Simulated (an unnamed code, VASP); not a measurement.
# TiTe2 in two plane-wave programs, part 2 of 2

Wanted: the spread between two codes on one cell, functional and k mesh. The cell is taken from a series of runs on this material, whose earlier steps may have relaxed, scaled, displaced or heated it; both programs get it as it stands.

VASP 6.6.1 and the unnamed code.

So far: Set-up; VASP: zone-centre phonons, PBE, pair 1.

**3. The unnamed code: zone-centre phonons, PBE, pair 1**

Level of this step: the unnamed code beside VASP: Kohn-Sham DFT, plane waves, PBE (unnamed code).

The unnamed code runs on its PAW soft_1 files.

The same cell, functional, mesh and smearing now go to the unnamed code, which takes its cutoff from its data sets.

File input.yaml:

```yaml
crystal:
  lattice:
    - [3.6789081462, 0.0, 0.0]
    - [-1.8394540731, 3.1860279128, 0.0]
    - [0.0, 0.0, 30.424]
  atoms:
    - { symbol: Ti, position: [0.0, 0.0, 0.328687878] }
    - { symbol: Te, position: [0.3333333333, 0.6666666667, 0.3870403005] }
    - { symbol: Te, position: [0.6666666667, 0.3333333333, 0.2703354555] }
  periodic: [true, true, false]
kpoints:
  mp_grid: { grid: [12, 12, 1] }
hamiltonian:
  xc: pbe
  pseudopotentials: { kind: paw, paw: { folder: soft_1 } }
scf:
  occupations: { method: methfessel_paxton, width: 0.2 }
output:
  eigenvalues: true
phonons:
  method: dfpt
```

Command:

```
$ dft run input.yaml --threads 8 --pin off --max-ram 16384MiB --backend cpu --events-out ev --progress --plain --runs-dir out
```

Numbers of over 12 decimals in the logs are rounded to 6 here.

Log:

```text
Warning: crystal.symmetry: narrowed to the stabiliser of the run's FFT grids — unitary ops 12 → 6. A phonons.method: dfpt run fills in the rows of the dynamical matrix that it does not solve by its symmetry operations, which is exact only for operations that map its FFT grids onto themselves: filled in by any other, the frequencies could depend on the order in which like atoms are typed, or, by more than the grids' own error, on where the crystal sits among the grids' points. Excluded: 6 operations. The run can therefore solve more perturbations, solve them on more k-points, or both, and cost more. [rest of the remark cut]
Engine: dft, x86_64-unknown-linux-gnu
Pseudopotentials: kind: paw
Pseudopotential: Ti, paw, valence charge 12, recommended cutoff 420 eV (normal), soft_1/Ti.paw
Pseudopotential: Te, paw, valence charge 16, recommended cutoff 420 eV (normal), soft_1/Te.paw
Functional definition: PBE
  parameter kappa = 0.804
  parameter beta = 0.066725
  exchange = pbe_x(kappa = kappa, mu = beta*pi^2/3)
  correlation = pbe_c(beta = beta)
Crystal: 3 atoms, lattice volume = 356.603 Å³
Basis set: ecut = 420 eV, 6977 PW (Γ), exchange–correlation on 50×50×432 points (8 copies of the dense FFT grid, shifted against one another)
Bands: 27, of which v1, the nominal top of the filled ones, is band 22 counted from 1 (21 counted from 0)
Symmetry: 12 space group operations
k-points: 43 of 144 (irreducible under 2 space group operations, time reversal used)
Non-local potential: Ti, projectors of the file, l = 0: 3, l = 1: 2, l = 2: 3, l = 3: 1
Non-local potential: Te, projectors of the file, l = 0: 2, l = 1: 2, l = 2: 2, l = 3: 1
PAW form: soft (Blöchl's): semilocal exchange-correlation on the pseudo side does not see the compensation charge
PAW one-centre angular grid: Ti, 590 points (default); XC on 64 Gauss nodes
PAW one-centre angular grid: Te, 590 points (default); XC on 64 Gauss nodes
Initial density: superposition of atomic densities (neutral atoms: chi_scale 0, normalization atom)
Initial wavefunctions: pseudopotential atomic-orbital guess
Functional: x = pbe(κ = 0.804, μ = 0.219515), c = pbe(β = 0.066725)
SCF iter   1: F=—  HF=-16462.193093 eV  |F-HF|=—  |Δ(HF+E_count)|=         —  Δρ=1.31e-2  dr2=1.91e0  ethr=3.10e-3  ⟨swp⟩=13.4  Hψ=7906  notcnv=0
preconditioner: auto → LDOS  [metal: Δε(μ)=0.104 eV  Ē_g=6.300 eV  σ=0.200 eV  W_gap=0.42  n_scr=18 (ndim 8)  ℏωp=7.9 eV  f_vac=0.741  D(μ)=1.11/eV (n_scr^D=6)  β→1.0]
SCF iter   2: F=—  HF=-16462.934993 eV  |F-HF|=—  |Δ(HF+E_count)|=   7.42e-1  S|Δr|=    0.00e0  Δρ=1.84e-2  dr2=8.22e0  ethr=3.10e-3  ⟨swp⟩=5.1  Hψ=3285  notcnv=0  defer=1  recentre
SCF iter   3: F=—  HF=-16461.869334 eV  |F-HF|=—  |Δ(HF+E_count)|=    1.07e0  S|Δr|=    0.00e0  Δρ=5.15e-3  dr2=2.78e-1  ethr=3.10e-3  ⟨swp⟩=4.6  Hψ=3404  notcnv=0  defer=1
SCF iter   4: F=—  HF=-16461.836247 eV  |F-HF|=—  |Δ(HF+E_count)|=   3.31e-2  S|Δr|=    0.00e0  Δρ=1.87e-3  dr2=1.68e-2  ethr=6.31e-4  ⟨swp⟩=2.4  Hψ=1889  notcnv=0  defer=1
SCF iter   5: F=—  HF=-16461.832804 eV  |F-HF|=—  |Δ(HF+E_count)|=   3.44e-3  S|Δr|=    0.00e0  Δρ=2.93e-4  dr2=4.23e-4  ethr=3.82e-5  ⟨swp⟩=3.8  Hψ=2451  notcnv=0  defer=1
SCF iter   6: F=—  HF=-16461.832911 eV  |F-HF|=—  |Δ(HF+E_count)|=   1.07e-4  S|Δr|=    0.00e0  Δρ=5.48e-5  dr2=5.19e-6  ethr=9.61e-7  ⟨swp⟩=2.9  Hψ=2243  notcnv=0  defer=1
SCF iter   7: F=—  HF=-16461.832936 eV  |F-HF|=—  |Δ(HF+E_count)|=   2.51e-5  S|Δr|=    0.00e0  Δρ=1.84e-5  dr2=1.87e-6  ethr=1.18e-8  ⟨swp⟩=3.3  Hψ=2526  notcnv=0  defer=1
SCF iter   8: F=—  HF=-16461.833002 eV  |F-HF|=—  |Δ(HF+E_count)|=   6.59e-5  S|Δr|=    0.00e0  Δρ=2.27e-6  dr2=3.30e-8  ethr=4.25e-9  ⟨swp⟩=2.5  Hψ=1892  notcnv=0  defer=1
SCF iter   9: F=—  HF=-16461.833002 eV  |F-HF|=—  |Δ(HF+E_count)|=   6.08e-8  S|Δr|=    0.00e0  Δρ=5.44e-7  dr2=5.56e-10  ethr=7.50e-11  ⟨swp⟩=3.4  Hψ=2523  notcnv=0  defer=1
SCF iter  10: F=—  HF=-16461.833002 eV  |F-HF|=—  |Δ(HF+E_count)|=   8.10e-9  S|Δr|=    0.00e0  Δρ=1.49e-7  dr2=1.04e-10  ethr=1.26e-12  ⟨swp⟩=3.3  Hψ=2333  notcnv=0  defer=1
SCF iter  11: F=-16461.833002 eV  HF=-16461.833002 eV  |F-HF|=4.73e-11  |Δ(HF+E_count)|=   1.82e-9  S|Δr|=    0.00e0  Δρ=1.16e-8  dr2=1.32e-12  ethr=1.00e-12  ⟨swp⟩=13.5  Hψ=9212  notcnv=0
SCF 1 converged in 11 iterations: F = -16461.833002 eV  dr2 = 1.32e-12
  greatest PAW one-centre occupation: 0.999 electrons in one spin orbital (limit 2), on the Ti atom at site 0 (counted from 0), in its partial waves of l = 0
DFPT response loops at Γ: preconditioner auto → none (partly filled bands, converged f_vac=0.747); β = 0.50; Broyden in place of MSR1
SCF converged after 11 iterations
Stability not checked: this state was not tested for a lower state beside it, because cold or Methfessel-Paxton smearing, or corrected tetrahedra, fill the levels in a way that the test cannot read (fill_not_monotonic; see scf.lower_state_search)
Free energy (F): -16461.833002 eV
Harris-Foulkes:  -16461.833002 eV  (|F-HF|=4.73e-11)
Internal energy: -16461.837359 eV  (E = F + TS)
E sigma→0 (E₀):  -16461.834091 eV
Entropy (-TS):   0.004358 eV (1.453 meV/atom)
Fermi energy:    -4.738914 eV
--- Per-component energies (eV) ---
  E_band       = -1325.997148
  E_kinetic    = 624.382200
  E_local      = -90269.909373  (includes V_loc(G=0)·N_el)
  E_nonlocal   = 193.414238
  E_hartree    = 44721.220285
  E_xc         = -360.723909
  E_vxc        = -348.849426  (∫ρ·V_xc dr)
  E_paw        = -10385.718830  (= ΣΔE_a)
  E_vpaw       = -967.475615  (= ΣTr[D̂ρ^β])
  E_aug_tail   = 0.000102  (compensation charges beyond the density's cutoff)
  E_ewald      = 39015.497928
  E_smearing   = 0.004358  (= −TS)
  E_closure    = -0.000000  (closes the sum)
  Σ components = -16461.833002   (vs F -16461.833002, Δ=0.00e0)
--- Band table (eV; the first three rows and the last of 43) ---
  k-point 0: bands = [... 18 lower, -6.0670, -6.0670, -4.3383, -4.2534, -4.2534, -3.3872, -3.3872, -1.2609, ... 1 higher]
  k-point 1: bands = [... 18 lower, -6.0572, -5.9066, -4.7195, -4.4622, -4.3277, -3.4779, -3.2632, -1.7424, ... 1 higher]
  k-point 2: bands = [... 18 lower, -6.0517, -5.9570, -5.7118, -4.8224, -4.4123, -3.4809, -3.1495, -2.3812, ... 1 higher]
  k-point 42: bands = [... 18 lower, -7.4472, -7.1111, -7.0833, -6.4783, -3.7911, -3.6551, -3.1920, -2.7682, ... 1 higher]
--- Phonons (Γ-DFPT): 6 representative perturbations + reference, on 43 of 144 k-points (Σ response iterations 30) ---
  ASR residual: 7.580e-5 → 0.000e0 eV/Å²; symmetrization residual: 7.336e-5 eV/Å²
  The last average, over the group as it would stand without the narrowing to the FFT grids, took up to 5.756e-6 eV/Å² of the zone centre's force constants
  ASR residual per site (eV/Å²): 7.58e-5 7.40e-5 6.30e-5
  Γ frequencies (cm⁻¹): 0.00 0.00 0.00 91.77 91.77 136.60 171.37 171.37 273.24
  non-analytic LO–TO correction: not included (Born effective charges unavailable; polar crystals: no LO–TO splitting at Γ)
```

The job ended after 19 s (8 threads of AMD EPYC 9B45 (Zen 5), shared host; peak memory 1.9 GiB).

**4. Side by side**

Known differences besides the potentials themselves: the unnamed code cuts the interaction across the vacuum, VASP repeats the sheet with a dipole correction (LDIPOL); the data sets hold 44 valence electrons in the unnamed code (on its PAW soft_1 files) and 24 in VASP; the cutoff is 420 eV in the unnamed code and 500 eV in VASP. Total energies have different zeros and are not compared.

Compared:

| quantity | unnamed code | VASP | difference |
| --- | --- | --- | --- |
| frequency 9 of the sorted lists (cm⁻¹) | 273.2 | 403.9 | -130.7 |

That frequency is where the two lists differ most. Here are all the zone-centre modes by rising frequency (cm⁻¹; imaginary ones negative). Three are rigid translations and should lie at zero:

| program | modes |
| --- | --- |
| unnamed code | 0.0, 0.0, 0.0, 91.8, 91.8, 136.6, 171.4, 171.4, 273.2 |
| VASP | -102.5, -0.4, -0.4, 91.9, 91.9, 136.5, 172.6, 172.6, 403.9 |

Not compared: the zone-centre modes one by one (VASP has an acoustic mode far from zero). Where the cell holds vacuum, a pressure given here is an average over it and none of the material.

**5. The unnamed code: zone-centre phonons, PBE, pair 2**

Second derivatives magnify differences that forces hide, and they need a tight electronic threshold.

The cell is taken from a series of runs on this material, whose earlier steps may have relaxed, scaled, displaced or heated it; both programs get it as it stands.

input.yaml, the sections that differ from step 3:

```yaml
crystal:
  lattice:
    - [3.6413682672, 0.0, 0.0]
    - [-1.8206841336, 3.2510488906, 0.0]
    - [0.0, 0.0, 30.424]
  atoms:
    - { symbol: Ti, position: [0.0, 0.0, 0.328687878] }
    - { symbol: Te, position: [0.3309165446, 0.6618330892, 0.3867815929] }
    - { symbol: Te, position: [0.6690834554, 0.3381669108, 0.2705941631] }
  periodic: [true, true, false]
# kpoints, hamiltonian, scf, output, phonons: as in step 3
```

Log:

```text
[...]
Crystal: 3 atoms, lattice volume = 360.167 Å³
Basis set: ecut = 420 eV, 7033 PW (Γ), exchange–correlation on 50×50×432 points (8 copies of the dense FFT grid, shifted against one another)
Bands: 27, of which v1, the nominal top of the filled ones, is band 22 counted from 1 (21 counted from 0)
Symmetry: 4 space group operations
[...]
k-point 2: bands = [... 18 lower, -6.0600, -5.9977, -5.7892, -4.7396, -4.4767, -3.5112, -3.1237, -2.4709, ... 1 higher]
  k-point 42: bands = [... 18 lower, -7.4126, -7.0874, -7.0624, -6.4879, -3.8637, -3.7007, -3.1662, -2.8268, ... 1 higher]
[...]
ASR residual: 8.623e-5 → 0.000e0 eV/Å²; symmetrization residual: 5.185e-5 eV/Å²
[...]
ASR residual per site (eV/Å²): 4.77e-5 8.62e-5 8.26e-5
  Γ frequencies (cm⁻¹): 0.00 0.00 0.00 91.71 91.99 136.10 160.69 170.87 270.58
[...]
[key lines of the parts left out:]
SCF converged after 11 iterations
Free energy (F): -16461.835148 eV
Fermi energy:    -4.763414 eV
```

Elapsed: 25 s, on 8 threads of AMD EPYC 9B45 (Zen 5), shared host; peak memory 2 GiB.

**6. VASP: zone-centre phonons, PBE, pair 2**

The same cell, functional, mesh and smearing now go to VASP, with its own data sets.

File INCAR:

```
SYSTEM = TiTe2
PREC = Accurate
ENCUT = 500
EDIFF = 1E-08
NELM = 120
ISMEAR = 1
SIGMA = 0.2
LREAL = .FALSE.
ALGO = Normal
GGA = PE
NBANDS = 18
LASPH = .TRUE.
LORBIT = 11
LWAVE = .FALSE.
LCHARG = .FALSE.
ISIF = 2
LDIPOL = .TRUE.
IDIPOL = 3
DIPOL = 0.5 0.5 0.329
LVHAR = .TRUE.
IBRION = 8
GGA_COMPAT = .FALSE.
NELMDL = -8
KPAR = 2
```

File POSCAR:

```
TiTe2
1.0
    3.6413682672      0.0000000000      0.0000000000
   -1.8206841336      3.2510488906      0.0000000000
    0.0000000000      0.0000000000     30.4240000000
Ti Te
1 2
Direct
    0.0000000000      0.0000000000      0.3286878780
    0.3309165446      0.6618330892      0.3867815929
    0.6690834554      0.3381669108      0.2705941631
```

File KPOINTS:

```
Automatic mesh
0
Gamma
12 12 1
0 0 0
```

The projector-augmented-wave data sets are Ti_sv and Te (PBE family, release 64).

Command:

```
$ mpirun -np 2 vasp_std
```

Log:

```text
[... set-up lines as in an earlier step ...]
 entering main loop
       N       E                     dE             d eps       ncg     rms          rms(c)
DAV:   1     0.149305438900E+03    0.14931E+03   -0.99160E+03  1900   0.937E+02
DAV:   2     0.130551646054E+01   -0.14800E+03   -0.14543E+03  2084   0.223E+02
DAV:   3    -0.172127530586E+02   -0.18518E+02   -0.18424E+02  2820   0.712E+01
DAV:   4    -0.182781276156E+02   -0.10654E+01   -0.10613E+01  2176   0.167E+01
[...]
DAV:  30    -0.161716515766E+02   -0.68130E-07   -0.17693E-11  1326   0.131E-04    0.131E-04
DAV:  31    -0.161716515935E+02   -0.16890E-07    0.55703E-10  1038   0.656E-05    0.586E-05
DAV:  32    -0.161716515993E+02   -0.58076E-08    0.61309E-10  1052   0.612E-05
   1 F= -.16171652E+02 E0= -.16173447E+02  d E =0.538479E-02
 Linear response reoptimize wavefunctions to high precision
DAV:   1    -0.161716516022E+02   -0.28690E-08    0.64341E-10  1144   0.386E-05
DAV:   2    -0.161716516022E+02    0.25466E-10    0.68266E-10   990   0.144E-05
 Linear response DOF=           6
 Linear response progress:
[...]
RMM:  12    -0.410679958264E-01    0.48444E-07   -0.14923E-07  4178   0.345E-04    0.230E-05
RMM:  13    -0.410680169240E-01   -0.21098E-07   -0.20315E-07  4220   0.193E-04    0.117E-05
RMM:  14    -0.410680226146E-01   -0.56906E-08    0.11548E-08  4218   0.112E-04    0.651E-06
 first order change of Fermi-energy  -0.60143E-02
 force on displaced ion       2 direction 2 :   0.000  -3.077   0.201
 Linear response progress:
  Degree of freedom:   6/  6
       N       E                     dE             d eps       ncg     rms          rms(c)
RMM:   1    -0.111960107597E+00   -0.11196E+00   -0.82515E-02  3281   0.230E+00
RMM:   2    -0.818934421651E-01    0.30067E-01   -0.26101E-02  3251   0.591E-01    0.282E-01
RMM:   3    -0.769216310920E-01    0.49718E-02   -0.18270E-02  3199   0.490E-01    0.173E-01
RMM:   4    -0.751610901047E-01    0.17605E-02   -0.21589E-03  3014   0.292E-01    0.799E-02
[...]
RMM:  28    -0.755112653368E-01   -0.15265E-07   -0.18833E-08  3231   0.167E-05    0.717E-07
RMM:  29    -0.755112755547E-01   -0.10218E-07   -0.35097E-08  2835   0.160E-05    0.650E-07
RMM:  30    -0.755112782441E-01   -0.26894E-08   -0.20308E-09  2454   0.157E-05    0.783E-07
 first order change of Fermi-energy   0.44431E+00
 force on displaced ion       2 direction 3 :   0.000   0.241  -2.891
 Linear response finished
```

Hardware: 2 MPI ranks of AMD EPYC 7R43 (Zen 3), shared host.

From OUTCAR (step 6):

```text
  Total        1.0212004      0.2780150      0.0205341      0.0000000     -0.0015398      0.0000000
  in kB        4.5427322      1.2367288      0.0913442      0.0000000     -0.0068495      0.0000000
  external PRESSURE =       1.9569351 kB  Pullay stress =       0.0000000 kB

 POSITION                                       TOTAL-FORCE (eV/Angst)
 -----------------------------------------------------------------------------------
      0.00000      0.00000     10.00000         0.000000      0.000000      0.000000
      0.00000      2.15165     11.76744        -0.000000     -0.000279      0.009454
      1.82068      1.09940      8.23256         0.000000      0.000279     -0.009454
 -----------------------------------------------------------------------------------
    total drift:                               -0.000000     -0.000001     -0.000004

[... 2 further parts left out ...]
```

**7. Side by side**

What differs besides the data sets and the points named for the pairs above, as far as they apply: the data sets hold 44 valence electrons in the unnamed code (on its PAW soft_1 files) and 24 in VASP. Total energies have different zeros and are not compared.

Both answers:

| quantity | unnamed code | VASP | difference |
| --- | --- | --- | --- |
| frequency 9 of the sorted lists (cm⁻¹) | 270.6 | 400.9 | -130.3 |

That frequency is where the two lists differ most. Here are all the zone-centre modes by rising frequency (cm⁻¹; imaginary ones negative). Three are rigid translations and should lie at zero:

| program | modes |
| --- | --- |
| unnamed code | 0.0, 0.0, 0.0, 91.7, 92.0, 136.1, 160.7, 170.9, 270.6 |
| VASP | -102.4, -0.4, -0.1, 91.6, 92.1, 136.1, 162.0, 172.3, 400.9 |

Not compared: the zone-centre modes one by one (VASP has an acoustic mode far from zero). Where the cell holds vacuum, a pressure given here is an average over it and none of the material.

**8. What came out**

```json
{
 "difference in frequency 9 of the sorted lists (zone-centre phonons, PBE, pair 1)": "-131 cm⁻¹",
 "difference in frequency 9 of the sorted lists (zone-centre phonons, PBE, pair 2)": "-130 cm⁻¹"
}
```

The difference in frequency 9 of the sorted lists is -131 cm⁻¹ (zone-centre phonons, PBE, pair 1). The data sets hold unlike numbers of valence electrons (44 in the unnamed code and 24 in VASP), so part of the differences may come from the potentials. What causes the difference of the zone-centre phonons, PBE, pair 1 pair stays open here. What causes the difference of the zone-centre phonons, PBE, pair 2 pair stays open here. How closely two codes agree says nothing of how well the functional describes the real material.

**Correction: the dipole correction in a response run**

The input of VASP's phonon run in step 6 combines linear response (IBRION = 8) with the dipole correction (LDIPOL). VASP doesn't warn of that, but in this version the combination can spoil the modes that move atoms along the normal. The modes show it: a free slab can be moved in any direction at no cost, so three of them must be zero, yet only two lie within 10 cm⁻¹ of zero.

The rerun leaves the dipole correction out. Changes to INCAR:

```diff
-LDIPOL = .TRUE.
-IDIPOL = 3
-DIPOL = 0.5 0.5 0.329
-LVHAR = .TRUE.
-KPAR = 2
+KPAR = 16
```

KPAR shares the k points among the ranks. The runs of the test:

| run | LDIPOL |
| --- | --- |
| first run | on |
| rerun | off |
| finite displacements | on |

The modes in cm⁻¹, with imaginary ones negative and each column sorted, so that a row need not be the same vibration throughout:

| no. | first run | rerun | finite displacements | unnamed code, unchanged |
| --- | --- | --- | --- | --- |
| 1 | -102.4 | -0.3 | -0.1 | 0.0 |
| 2 | -0.4 | -0.2 | 0.0 | 0.0 |
| 3 | -0.1 | 0.0 | 0.0 | 0.0 |
| 4 | 91.6 | 91.6 | 91.8 | 91.7 |
| 5 | 92.1 | 92.1 | 92.0 | 92.0 |
| 6 | 136.1 | 136.1 | 136.0 | 136.1 |
| 7 | 162.0 | 161.9 | 161.2 | 160.7 |
| 8 | 172.3 | 171.6 | 171.2 | 170.9 |
| 9 | 400.9 | 271.0 | 270.7 | 270.6 |

Finite displacements (IBRION = 6) are an independent check, and do work with the dipole correction. Row by row, the rerun and that check differ by at most 0.7 cm⁻¹. The first run was on 2 MPI ranks of AMD EPYC 7R43 (Zen 3), shared host. The new runs used another build of VASP 6.6.1, on 16 MPI ranks of AMD EPYC (Zen 3) in a virtual machine, shared host.

Other runs of this study shared this setting, and were rerun too (modes are numbered from the lowest):

| run | quantity | first | rerun |
| --- | --- | --- | --- |
| PBE phonon run, first cell vector 3.679 Å | mode 1 (cm⁻¹) | -102.5 | -0.3 |
|  | mode 9 (cm⁻¹) | 403.9 | 273.8 |

Row by row, the first run and the rerun differ most at no. 1 (-102.4 against -0.3 cm⁻¹) and no. 9 (400.9 against 271.0 cm⁻¹). Row by row, the rerun and the unnamed code differ by at most 1.2 cm⁻¹. The new values replace the first ones. The other numbers above are still those of the first settings.

[Lines on the potential files, build, host, timing and source positions are cut from VASP's logs without a mark.]

[Logs are printed without paths, hosts, clocks, repeated set-up lines and the standing remarks that a program may print on its own settings, such as how far it seeks lower states.]

[Hosts, paths, dates, database ids (printed as entryN), source tags and the programs' standing remarks are cut or masked in the printed files.]

[VASP runs that did not converge can be left out without a line of their own.]
